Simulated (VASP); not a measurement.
# TaSi5 (P-6m2) in VASP: further runs

The runs below take TaSi5 through relaxation of cell and atoms, with PBE.

All numbers are computed with VASP 6.6.1; they aren't measurements. Logs are shortened: lines on timing, memory, paths and dates and some standing lists are left out, and cuts for length are marked.

### 1 The cell of the first run

The structure is hexagonal, space group P-6m2 (No. 187). Conventional cell: a = 2.984 Å, b = 2.984 Å, c = 15.079 Å, α = 90.00°, β = 90.00°, γ = 120.00°. Ta (site symmetry -6m2) is surrounded by 6 Ta at 2.98 Å and 6 Si at 3.03 Å. Si (site symmetry 3m) has 9 Si at 2.98 to 3.06 Å and 3 Ta at 3.03 Å as nearest neighbours. Around Si (site symmetry 3m) lie 12 Si at 2.98 to 3.06 Å. Si (site symmetry -6m2) is surrounded by 12 Si at 2.98 to 3.06 Å.

The cell was built by a generator and needn't be a form met in nature.

### 2 Relaxation of cell and atoms, PBE (species swapped into the Mg5Cd type (P-6m2, No. 187))

INCAR

```
SYSTEM = TaSi5
ALGO = Normal ; EDIFF = 1E-6
EDIFFG = -0.04 ; ENCUT = 600
GGA = PE ; IBRION = 2
ISIF = 3 ; ISMEAR = 0
LASPH = .TRUE. ; LCHARG = .FALSE.
LREAL = .FALSE. ; LWAVE = .FALSE.
NELM = 60 ; NSW = 90
PREC = Accurate ; SIGMA = 0.1
```

KPOINTS

```
k-points
0
G
  6 6 1
  0 0 0
```

POSCAR

```
TaSi5
1.0
    2.9840038200      0.0000000000      0.0000000000
   -1.4920019100      2.5842231100      0.0000000000
    0.0000000000      0.0000000000     15.0790385500
Ta Si
1 5
Direct
    0.0000000000      0.0000000000      0.0000000000
    0.6666666700      0.3333333300      0.8349520000
    0.0000000000      0.0000000000      0.6673210300
    0.6666666700      0.3333333300      0.5000000000
    0.0000000000      0.0000000000      0.3326789700
    0.6666666700      0.3333333300      0.1650480000
```

Potentials or basis: VASP PAW PBE potentials, release 64 (Ta_pv, Si).

The run is started by

```console
> cat potpaw_PBE.64/Ta_pv/POTCAR potpaw_PBE.64/Si/POTCAR > POTCAR
> mpirun -np 1 vasp_std > vasp.out
```

OUTCAR:

```text
SYSTEM = TaSi5
   EDIFF = 1E-6
   EDIFFG = -0.04
   ENCUT = 600
   GGA = PE
   IBRION = 2
   ISIF = 3
   ISMEAR = 0
   LASPH = .TRUE.
   LREAL = .FALSE.
   NELM = 60
   NSW = 90
   PREC = Accurate

 ion  position               nearest neighbor table
   1  0.000  0.000  0.000-   2 3.03   6 3.03   2 3.03   6 3.03   2 3.03   6 3.03
   2  0.667  0.333  0.835-   1 3.03   1 3.03   1 3.03   3 3.06   3 3.06   3 3.06
   3  0.000  0.000  0.667-   4 3.06   4 3.06   4 3.06   2 3.06   2 3.06   2 3.06
   4  0.667  0.333  0.500-   3 3.06   5 3.06   3 3.06   5 3.06   3 3.06   5 3.06
   5  0.000  0.000  0.333-   4 3.06   4 3.06   4 3.06   6 3.06   6 3.06   6 3.06
   6  0.667  0.333  0.165-   1 3.03   1 3.03   1 3.03   5 3.06   5 3.06   5 3.06

  LATTYP: Found a hexagonal cell.
 ALAT       =     2.9840038200
 C/A-ratio  =     5.0532906322

  Lattice vectors:

 A1 = (   2.9840038200,   0.0000000000,   0.0000000000)
 A2 = (  -1.4920019100,   2.5842231100,   0.0000000000)
 A3 = (   0.0000000000,   0.0000000000,  15.0790385500)

Analysis of symmetry for initial positions (statically):
=====================================================================
 Subroutine PRICEL returns:
 Original cell was already a primitive cell.

 Routine SETGRP: Setting up the symmetry group for a
 hexagonal supercell.

 Subroutine GETGRP returns: Found 12 space group operations
 (whereof 12 operations were pure point group operations)
 out of a pool of 24 trial point group operations.

The static configuration has the point symmetry D_3h.

Analysis of symmetry for dynamics (positions and initial velocities):
=====================================================================
 Subroutine PRICEL returns:
 Original cell was already a primitive cell.

 Routine SETGRP: Setting up the symmetry group for a
 hexagonal supercell.

 Subroutine GETGRP returns: Found 12 space group operations
 (whereof 12 operations were pure point group operations)
 out of a pool of 24 trial point group operations.

The dynamic configuration has the point symmetry D_3h.

 Subroutine INISYM returns: Found 12 space group operations
 (whereof 12 operations are pure point group operations),
 and found     1 'primitive' translations

----------------------------------------------------------------------------------------

                                     Primitive cell

  volume of cell :     116.2795

  direct lattice vectors                    reciprocal lattice vectors
     2.984003820  0.000000000  0.000000000     0.335120214  0.193481746  0.000000000
    -1.492001910  2.584223110  0.000000000     0.000000000  0.386963492  0.000000000
     0.000000000  0.000000000 15.079038550     0.000000000  0.000000000  0.066317226

  length of vectors
     2.984003820  2.984003817 15.079038550     0.386963492  0.386963492  0.066317226

  position of ions in fractional coordinates (direct lattice)
     0.000000000  0.000000000  0.000000000
     0.666666670  0.333333330  0.834952000
     0.000000000  0.000000000  0.667321030
     0.666666670  0.333333330  0.500000000
     0.000000000  0.000000000  0.332678970
     0.666666670  0.333333330  0.165048000

  ion indices of the primitive-cell ions
   primitive index   ion index
                 1           1
                 2           2
                 3           3
                 4           4
                 5           5
                 6           6

----------------------------------------------------------------------------------------

 KPOINTS: k-points

Automatic generation of k-mesh.
 Grid dimensions read from file:
 generate k-points for:    6    6    1

 Generating k-lattice:

  Cartesian coordinates                     Fractional coordinates (reciprocal lattice)
     0.055853369  0.032246958  0.000000000     0.166666667  0.000000000  0.000000000
     0.000000000  0.064493915  0.000000000     0.000000000  0.166666667  0.000000000
     0.000000000  0.000000000  0.066317226     0.000000000  0.000000000  1.000000000

  Length of vectors
     0.064493915  0.064493915  0.066317226

  Shift w.r.t. Gamma in fractional coordinates (k-lattice)
     0.000000000  0.000000000  0.000000000

 Subroutine IBZKPT returns following result:
 ===========================================

 Found      7 irreducible k-points:

 Following reciprocal coordinates:
            Coordinates               Weight
  0.000000  0.000000  0.000000      1.000000
  0.166667 -0.000000  0.000000      6.000000
  0.333333 -0.000000  0.000000      6.000000
  0.500000 -0.000000  0.000000      3.000000
  0.166667  0.166667  0.000000      6.000000
  0.333333  0.166667  0.000000     12.000000
  0.333333  0.333333  0.000000      2.000000
   k-points           NKPTS =      7   k-points in BZ     NKDIM =      7   number of bands    NBANDS=     19
   number of dos      NEDOS =    301   number of ions     NIONS =      6
   total plane-waves  NPLWV =  69120
   dimension x,y,z NGX =    24 NGY =   24 NGZ =  120
   dimension x,y,z NGXF=    48 NGYF=   48 NGZF=  240
   ions per type =               1   5
   NGX,Y,Z   is equivalent  to a cutoff of  13.37, 13.37, 13.23 a.u.
   NGXF,Y,Z  is equivalent  to a cutoff of  26.74, 26.74, 26.46 a.u.
 SYSTEM =  TaSi5
   PREC   = accura    normal or accurate (medium, high low for compatibility)
   ISTART =      0    job   : 0-new  1-cont  2-samecut
   ICHARG =      2    charge: 1-file 2-atom 10-const
   ISPIN  =      1    spin polarized calculation?
   LNONCOLLINEAR =      F non collinear calculations
   LSORBIT =      F    spin-orbit coupling
   LASPH  =      T    aspherical Exc in radial PAW
   ENCUT  =  600.0 eV  44.10 Ry    6.64 a.u.   5.96  5.96 30.12*2*pi/ulx,y,z
   NELM   =     60;   NELMIN=  2; NELMDL= -5     # of ELM steps
   EDIFF  = 0.1E-05   stopping-criterion for ELM
   LREAL  =      F    real-space projection
   EDIFFG = -.4E-01   stopping-criterion for IOM
   NSW    =     90    number of steps for IOM
   IBRION =      2    ionic relax: 0-MD 1-quasi-New 2-CG
   NFREE  =      1    steps in history (QN), initial steepest desc. (CG)
   ISIF   =      3    stress and relaxation
   ISYM   =      2    0-nonsym 1-usesym 2-fastsym
   POTIM  = 0.5000    time-step for ionic-motion
   TEBEG  =    0.0;   TEEND  =   0.0 temperature during run
   PSTRESS=    0.0 pullay stress
   NELECT =      31.0000    total number of electrons
   NUPDOWN=      -1.0000    fix difference up-down
   EMIN   =  10.00;   EMAX   =-10.00  energy-range for DOS
   EFERMI =   0.00;   METHOD = LEGACY
   ISMEAR =     0;   SIGMA  =   0.10  broadening in eV -4-tet -1-fermi 0-gaus
   EFERMI_NEDOS =   21; number of points for ismear=-14 and -15
   IALGO  =     38    algorithm
   IMIX   =      4    mixing-type and parameters
     AMIX     =   0.40;   BMIX     =  1.00
     AMIX_MAG =   1.60;   BMIX_MAG =  1.00
  volume/ion in A,a.u.               =      19.38       130.78
  Fermi-wavevector in a.u.,A,eV,Ry     =   1.053645  1.991101 15.104755  1.110168
  Thomas-Fermi vector in A             =   2.188775
   LORBIT       =      0    0 simple, 1 ext, 2 COOP (PROOUT), +10 PAW based schemes
   GGA     = PE    functional components
   LHFCALC =     F    Hartree Fock is set to
   AEXX    =    0.0000 exact exchange contribution
   IVDW    =     0    specifies the selected vdW correction
   LEPSILON=     F    determine dielectric tensor
   LRPA    =     F    only Hartree local field effects (RPA)
 conjugate gradient relaxation of ions
 non-spin polarized calculation
 Gauss-broadening in eV      SIGMA  =   0.10
  energy-cutoff  :      600.00
  volume of cell :      116.28
 maximum number of plane-waves:      3912
 NGX is ok and might be reduce to    24
   NGX = 11   NGY = 11   NGZ = 61

--------------------------------------- Ionic step        1  -------------------------------------------

 number of electron      30.9999996 magnetization

 Free energy of the ion-electron system (eV)
  ---------------------------------------------------
  ext. energy  EPLUGINS =         0.00000000
  ---------------------------------------------------
  free energy    TOTEN  =       -34.82025356 eV

  energy without entropy =      -34.80659565  energy(sigma->0) =      -34.81342460

------------------------ aborting loop because EDIFF is reached ----------------------------------------

  FORCE on cell =-STRESS in cart. coord.  units (eV):
  Direction    XX          YY          ZZ          XY          YZ          ZX
  --------------------------------------------------------------------------------------
  -------------------------------------------------------------------------------------
  Total      -11.5561129    -11.5561128    -11.7448430      0.0000000     -0.0000000     -0.0000000
  in kB     -159.2279578   -159.2279574   -161.8284096      0.0000000     -0.0000000     -0.0000000
  external PRESSURE =    -160.0947750 kB  Pullay stress =       0.0000000 kB
[... 101 lines left out ...]
  FREE ENERGIE OF THE ION-ELECTRON SYSTEM (eV)
  ---------------------------------------------------
  free  energy   TOTEN  =       -36.3531988086 eV

  energy  without entropy=      -36.3468903432  energy(sigma->0) =      -36.35004458

[... ionic steps 4 to 8 ...]

--------------------------------------- Ionic step        9  -------------------------------------------

 number of electron      31.0000002 magnetization

------------------------ aborting loop because EDIFF is reached ----------------------------------------

  FORCE on cell =-STRESS in cart. coord.  units (eV):
  Direction    XX          YY          ZZ          XY          YZ          ZX
  --------------------------------------------------------------------------------------
  -------------------------------------------------------------------------------------
  Total        0.1795965      0.1795965      0.0087164      0.0000000     -0.0000000      0.0000000
  in kB        3.0914230      3.0914230      0.1500364      0.0000000     -0.0000000      0.0000000
  external PRESSURE =       2.1109608 kB  Pullay stress =       0.0000000 kB
[... 65 lines left out ...]
  energy  without entropy=      -36.3779232880  energy(sigma->0) =      -36.38027565

--------------------------------------- Ionic step       11  -------------------------------------------

 number of electron      31.0000002 magnetization

 Free energy of the ion-electron system (eV)
  ---------------------------------------------------
  ext. energy  EPLUGINS =         0.00000000
  ---------------------------------------------------
  free energy    TOTEN  =       -36.38401132 eV

  energy without entropy =      -36.37937092  energy(sigma->0) =      -36.38169112

 E-fermi :   8.9834     XC(G=0): -11.3326

 val. band max:        8.7809490137   @ k =   0.3333   0.1667   0.0000
 cond. band min:       9.0122746446   @ k =   0.5000  -0.0000   0.0000
 fundamental gap:      0.2313256309
 Fermi energy:         8.9834299465

 k-point     1 :       0.0000    0.0000    0.0000
  band No.  band energies     occupation
      1     -25.4173      2.00000
      2     -24.4155      2.00000
      3     -24.4155      2.00000
      4      -4.5480      2.00000
      5      -3.9661      2.00000
      6      -3.3587      2.00000
[... 11 lines left out ...]
     18      14.3182      0.00000
     19      17.2739      0.00000
[... 163 lines left out ...]
  FREE ENERGIE OF THE ION-ELECTRON SYSTEM (eV)
  ---------------------------------------------------
  free  energy   TOTEN  =       -36.3840113225 eV

  energy  without entropy=      -36.3793709176  energy(sigma->0) =      -36.38169112

 reached required accuracy - stopping structural energy minimisation
```

Run time: 81 s. Hardware: 1 thread of Intel Xeon 6975P-C (Granite Rapids), shared host; peak memory 0.26 GiB.

What came out:

- Free energy: -36.3840 eV
- Relaxed volume: 15.50 Å³/atom
- Relaxed cell: a = 2.777 Å, b = 2.777 Å, c = 13.926 Å, α = 90.00°, β = 90.00°, γ = 120.00°
- Space group after relaxing (to 0.05 Å): P-6m2 (No. 187)
- Energy gained by relaxing: 260.6 meV/atom
- Ionic steps: 11
- Pressure after relaxing: 0.1 GPa
- Largest force after relaxing: 0.020 eV/Å

Forces on the atoms (eV/Å):
```
Ta   0.000  0.000  0.000
Si   0.000  0.000  0.020
Si   0.000  0.000  0.008
Si   0.000  0.000  0.000
Si   0.000  0.000 -0.008
Si   0.000  0.000 -0.020
```

Step by step:
| step | energy change (eV) | largest force (eV/Å) | pressure (GPa) | volume (Å³) |
| --- | --- | --- | --- | --- |
| 1 | 0.0000 | 1.1065 | -16.01 | 116.28 |
| 2 | -1.3799 | 0.2303 | 8.91 | 86.64 |
| 3 | -1.5329 | 0.3144 | 0.20 | 92.38 |
| 4 | -1.5462 | 0.1784 | 0.30 | 92.46 |
| 5 | -1.5468 | 0.1687 | 0.34 | 92.48 |
| 6 | -1.5553 | 0.1324 | -0.02 | 92.96 |
| 7 | -1.5594 | 0.0887 | -0.46 | 93.60 |
| 8 | -1.5607 | 0.0800 | 0.36 | 92.95 |
| 9 | -1.5608 | 0.0751 | 0.21 | 93.08 |
| 10 | -1.5624 | 0.0529 | 0.15 | 93.05 |
| 11 | -1.5638 | 0.0202 | 0.05 | 92.98 |

Final structure:
```
Ta Si
1.0
     2.77671    0.00000    0.00000
    -1.38836    2.40470    0.00000
     0.00000    0.00000   13.92569
Ta Si
1 5
Cartesian
  0.0000 0.0000 0.0000
  1.3884 0.8016 11.7076
  2.7767 0.0000 9.3633
  1.3884 0.8016 6.9628
  2.7767 0.0000 4.5624
  1.3884 0.8016 2.2181
```

Levels at points of the mesh, in eV from the Fermi level:
| k point | band 13 | band 14 | band 15 | band 16 | band 17 | band 18 |
| --- | --- | --- | --- | --- | --- | --- |
| (0.00, 0.00, 0.00) | 0.48 | 0.48 | 1.72 | 3.81 | 3.81 | 5.33 |
| (0.50, 0.00, 0.00) | -3.16 | -2.97 | -2.01 | 0.03 | 0.76 | 1.41 |

Caveat: the k mesh is coarse (spacing up to 0.42 Å⁻¹), so the values aren't converged; the volume moved by over 15 % at a fixed basis, so the end points are rough; the bands computed are all filled at some k points, so no gap is given. Spin-orbit coupling is left out, which matters for the levels of Ta.

### 3 Relaxation of cell and atoms, PBE (species swapped into the Mg5Cd type (P-6m2, No. 187))

INCAR

```
PREC = Accurate
ENCUT = 600
EDIFF = 1E-6
ISMEAR = 0
SIGMA = 0.1
LREAL = F
LASPH = T
NELM = 100
ALGO = Normal
ISIF = 3
LWAVE = F
LCHARG = F
GGA = PE
IBRION = 2
NSW = 90
EDIFFG = -0.04
```

KPOINTS

```
Automatic mesh
0
Gamma
  6 6 2
```

POSCAR

```
TaSi5
1.0
    2.7807639748      0.0000000000      0.0000000000
   -1.3903819874      2.4082122441      0.0000000000
    0.0000000000      0.0000000000     13.9099991222
Ta Si
1 5
Direct
    0.0000000000      0.0000000000      0.0000000000
    0.6666666667      0.3333333333      0.8408732335
    0.0000000000      0.0000000000      0.6716279470
    0.6666666667      0.3333333333      0.5000000000
    0.0000000000      0.0000000000      0.3283720530
    0.6666666667      0.3333333333      0.1591267665
```

Potentials or basis: VASP PAW PBE potentials, release 64 (Ta_pv, Si).

The run is started by

```console
> cat potpaw_PBE.64/Ta_pv/POTCAR potpaw_PBE.64/Si/POTCAR > POTCAR
> mpirun -np 1 vasp_std > vasp.out
```

Run time: 4.7 min. Hardware: 1 thread of Intel Xeon 6975P-C (Granite Rapids), shared host; peak memory 0.27 GiB.

Results (log left out):

| Property | Result |
| --- | --- |
| Free energy | -37.6242 eV |
| Relaxed volume | 16.66 Å³/atom |
| Relaxed cell | a = 3.517 Å, b = 3.517 Å, c = 9.334 Å, α = 90.00°, β = 90.00°, γ = 120.00° |
| Space group after relaxing (to 0.05 Å) | P-6m2 (No. 187) |
| Energy gained by relaxing | 217.1 meV/atom |
| Ionic steps | 28 |
| Pressure after relaxing | 0.0 GPa |
| Largest force after relaxing | 0.039 eV/Å |
| Band gap on the k mesh | none (metal or under the smearing width) |

Forces on the atoms (eV/Å):
```
Ta   0.000  0.000  0.000
Si   0.000  0.000  0.039
Si   0.000  0.000 -0.007
Si   0.000  0.000  0.000
Si   0.000  0.000  0.007
Si   0.000  0.000 -0.039
```

Stress tensor (GPa, compression positive):
```
 0.09  0.00  0.00
 0.00  0.09  0.00
 0.00  0.00 -0.20
```

The path:
```csv
step,energy change (eV),largest force (eV/Å),pressure (GPa),volume (Å³)
1,0.0000,0.2790,0.42,93.15
2,-0.0663,0.3175,-0.32,93.67
3,-0.4929,0.7534,-1.93,94.81
4,-0.3671,0.8138,-0.52,95.15
5,-0.3794,1.0755,2.11,94.63
6,-0.9504,0.7479,7.99,92.56
7,0.7989,2.2667,31.57,83.87
8,-0.6906,0.3923,15.11,89.70
9,-0.8388,0.7166,13.64,90.40
10,-0.9810,0.9704,10.08,91.85
11,-0.9077,0.8172,12.74,90.80
12,-0.9290,0.7385,12.01,91.26
13,-0.9581,0.3607,9.75,92.63
14,-0.9859,0.3855,9.29,92.92
15,-1.0631,0.4419,7.89,93.79
16,-1.1804,0.4370,5.09,95.54
17,-1.2503,0.5197,-0.11,99.02
18,-1.2539,0.4978,0.75,98.41
19,-1.2605,0.4704,0.63,98.54
20,-1.2764,0.3880,0.30,98.92
21,-1.2911,0.2237,-0.28,99.68
22,-1.2913,0.1979,-0.37,99.80
23,-1.2944,0.1532,-0.08,99.62
24,-1.2979,0.1216,0.79,99.09
25,-1.3003,0.1002,0.50,99.39
26,-1.3020,0.0568,-0.10,100.03
27,-1.3020,0.0615,-0.04,99.96
28,-1.3024,0.0387,-0.01,99.96
```

Final structure:
```xyz
6
Lattice="3.5165 0.0000 0.0000 -1.7583 3.0454 0.0000 0.0000 0.0000 9.3341" Properties=species:S:1:pos:R:3 pbc="T T T"
Ta   -1.7583    3.0454    9.3341
Si    1.7583    1.0151    7.6544
Si    0.0000    0.0000    6.3613
Si    1.7583    1.0151    4.6671
Si    3.5165    0.0000    2.9729
Si    1.7583    1.0151    1.6798
```

Levels at points of the mesh, in eV from the Fermi level:
| k point | band 11 | band 12 | band 13 | band 14 | band 15 | band 16 | band 17 | band 18 | band 19 |
| --- | --- | --- | --- | --- | --- | --- | --- | --- | --- |
| (0.00, 0.00, 0.00) | -0.85 | -0.85 | -0.48 | 0.28 | 0.28 | 0.90 | 2.34 | 2.34 | 2.66 |
| (0.50, 0.00, 0.00) | -3.67 | -2.57 | -2.29 | -1.84 | -0.87 | 0.84 | 0.94 | 1.08 | 1.33 |
| (0.00, 0.00, 0.50) | -1.24 | -1.00 | -1.00 | 1.01 | 1.01 | 1.17 | 1.17 | 1.64 | 2.73 |
| (0.50, 0.00, 0.50) | -2.83 | -2.70 | -2.02 | -1.69 | -1.25 | -0.48 | 0.49 | 1.57 | 2.46 |

Caveat: the k mesh is coarse (spacing up to 0.43 Å⁻¹), so the values aren't converged.

A second look at the settings:

The output of one of the VASP runs behind these results (TaSi5, PBE, 6×6×1 mesh) holds a warning:

```
Your highest band is occupied at some k-points! Unless you are
performing a calculation for an insulator or semiconductor, without
unoccupied bands, you have included TOO FEW BANDS!! Please increase
the parameter NBANDS in file INCAR to ensure that the highest band
is unoccupied at all k-points. It is always recommended to include
a few unoccupied bands to accelerate the convergence of
molecular-dynamics runs (even for insulators or semiconductors),
since the presence of unoccupied bands improves wavefunction
prediction and helps to suppress 'band-crossings'.
```

With 19 bands the highest one wasn't always empty. A run without an empty band can't tell whether further states should be occupied, and if they should, its results are off.

So the calculation was run again with this line in the INCAR, all else as before:

```
NBANDS = 27
```

The warning no longer appears.

|  | first run | second run |
| --- | --- | --- |
| energy per atom, σ → 0 (eV) | -6.0636 | -6.0636 |
| relaxed volume per atom (Å³) | 15.50 | 15.52 |
| relaxed length of the first cell vector (Å) | 2.777 | 2.780 |
| relaxed length of the third cell vector (Å) | 13.926 | 13.918 |

Here the values hardly move, which could only be known by checking.

Both runs used VASP 6.6.1, the later one in a build with local bug fixes. The second took 162 s on one core of an Intel Xeon 6975P-C, on a shared host.
